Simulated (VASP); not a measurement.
Input of a VASP 6.6.1 run:

File INCAR:

```
SYSTEM = Al
PREC     = Accurate       ! precision mode
ENCUT    = 520            ! plane-wave cutoff, eV
EDIFF    = 1E-6           ! SCF threshold, eV
ISMEAR   = 0              ! smearing method
SIGMA    = 0.1            ! smearing width, eV
LREAL    = .False.        ! projectors in reciprocal space
LASPH    = .True.         ! aspherical terms in the spheres
NELM     = 80             ! most SCF steps
ALGO     = Normal         ! electronic algorithm
ISIF     = 2              ! what is computed and relaxed
LWAVE    = .False.        ! write WAVECAR
LCHARG   = .True.         ! write CHGCAR
GGA      = PE             ! functional
LELF     = .True.         ! ELF
LVHAR    = .True.       
LVACPOTAV= .True.
```

File KPOINTS:

```
Automatic mesh
0
Gamma
  16 16 1
  0 0 0
```

File POSCAR:

```
Al
1.0
    2.8609540367      0.0000000000      0.0000000000
    1.4304770183      2.4776588748      0.0000000000
    0.0000000000      0.0000000000     32.6876735131
Al
9
Direct
    0.3333333333      0.3333333333      0.2141480028
    0.6666666667      0.6666666667      0.2856110021
    0.0000000000      0.0000000000      0.3570740014
    0.3333333333      0.3333333333      0.4285370007
    0.6666666667      0.6666666667      0.5000000000
    0.0000000000      0.0000000000      0.5714629993
    0.3333333333      0.3333333333      0.6429259986
    0.6666666667      0.6666666667      0.7143889979
    0.0000000000      0.0000000000      0.7858519972
```

Potentials or basis: VASP PAW PBE potentials, release 64 (Al).

Launch:

```sh
$ cat potpaw_PBE.64/Al/POTCAR > POTCAR
$ mpirun -np 1 vasp_std > vasp.out
```

(1) What does it give for the largest force?

Results:

(1) 0.072 eV/Å.

The VASP run behind this took 2.4 min of wall time on one MPI rank of Intel Xeon 6975P-C (Granite Rapids). The host was shared with other jobs, which can slow a run.

A second look at the settings:

There is a warning in the output of the VASP run above:

```
Your highest band is occupied at some k-points! Unless you are
performing a calculation for an insulator or semiconductor, without
unoccupied bands, you have included TOO FEW BANDS!! Please increase
the parameter NBANDS in file INCAR to ensure that the highest band
is unoccupied at all k-points. It is always recommended to include
a few unoccupied bands to accelerate the convergence of
molecular-dynamics runs (even for insulators or semiconductors),
since the presence of unoccupied bands improves wavefunction
prediction and helps to suppress 'band-crossings'.
```

With 18 bands the highest one wasn't always empty. A run without an empty band can't tell whether further states should be occupied, and if they should, its results are off.

So the calculation was run again with this line in the INCAR, all else as before:

```
NBANDS = 26
```

The warning no longer appears.

|  | first run | second run |
| --- | --- | --- |
| largest force on an atom (eV/Å) | 0.072 | 0.072 |

Here the values hardly move, which could only be known by checking.

Both runs used VASP 6.6.1, the later one in a build with local bug fixes. The second took 222 s on one core of an Intel Xeon 6975P-C, on a shared host.
